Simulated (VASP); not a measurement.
Write the native input for VASP 6.6.1 that does the following.

| Quantity | Value |
| --- | --- |
| Task | single point |
| Functional | LDA |
| Potentials or basis | VASP PAW LDA potentials, release 64 (Mg_sv, O) |
| Cutoff | 600 eV |
| k mesh | 10 × 10 × 10 |
| Occupations | gaussian, width 0.05 eV |
| Spin | no spin polarisation |
| Dipole correction | no |
| Further INCAR settings | ALGO = Normal; EDIFF = 1e-06; NBANDS = 15 |

The structure of MgO lies in POSCAR:

```
MgO
1.0
    0.0000000000      2.1351500000      2.1351500000
    2.1351500000      0.0000000000      2.1351500000
    2.1351500000      2.1351500000      0.0000000000
Mg O
1 1
Direct
    0.0000000000      0.0000000000      0.0000000000
    0.5029271948      0.5029271948      0.4970728052
```

This cell differs from its parent crystal: all O atoms moved +0.013 Å, as atom 2 along Cartesian [0 0 1].

One way to write it, as run:

INCAR

```
SYSTEM = MgO
PREC     = Accurate       ! precision mode
ENCUT    = 600            ! plane-wave cutoff, eV
EDIFF    = 1E-6           ! SCF threshold, eV
ISMEAR   = 0              ! smearing method
SIGMA    = 0.05           ! smearing width, eV
LREAL    = .False.        ! projectors in reciprocal space
LASPH    = .True.         ! aspherical terms in the spheres
NELM     = 120            ! most SCF steps
ALGO     = Normal         ! electronic algorithm
ISIF     = 2              ! what is computed and relaxed
LWAVE    = .False.        ! write WAVECAR
LCHARG   = .False.        ! write CHGCAR
NBANDS   = 15             ! bands
GGA_COMPAT= .False.
```

KPOINTS

```
regular mesh
0
Gamma
  10 10 10
  0 0 0
```

Potentials or basis: VASP PAW LDA potentials, release 64 (Mg_sv, O).

Run with:

```console
$ cat potpaw_LDA.64/Mg_sv/POTCAR potpaw_LDA.64/O/POTCAR > POTCAR
$ mpirun -np 1 vasp_std > vasp.out
```

Results of the run:

- Pressure: -11.4 GPa
- Largest force: 0.052 eV/Å
- Band gap on the k mesh: 4.29 eV, direct

Caveat: the cell differs from its parent crystal (all O atoms moved +0.013 Å, as atom 2 along Cartesian [0 0 1]); the cutoff is under 1.25 times the usual one of these potentials, so pressure, stress and relaxed cells hold a basis-set (Pulay) error.

Wall time 13 s on 1 thread of Intel(R) Xeon(R) Platinum 8375C CPU @ 2.90GHz (Ice Lake) (shared host), peak memory 0.15 GiB.

Refining the calculation:

A setting needs another look in the VASP run above. ENCUT = 600 eV leaves little margin over the default cutoff (ENMAX) of the Mg_sv potential. An incomplete basis shows most in the stress, where it acts as a false pressure (Pulay stress), and so also in a relaxed cell. The usual choice for stresses is about 1.3 times the largest ENMAX.

The run was repeated with this line in the INCAR, and nothing else changed:

```
ENCUT = 650
```

|  | first run | second run |
| --- | --- | --- |
| pressure (GPa) | -11.44 | -11.78 |
| gap on the k mesh (eV) | 4.29 | 4.29 |
| largest force on an atom (eV/Å) | 0.052 | 0.052 |

With the change the pressure falls by 0.34 GPa. As far as this setting goes, the second run's values are the better ones. The other settings and the input cell are as before, and weren't tested.

Both runs used VASP 6.6.1, the later one in a build with local bug fixes that don't change this comparison. The second took 32 s on one core of an Intel Xeon Platinum 8375C, on a shared host.
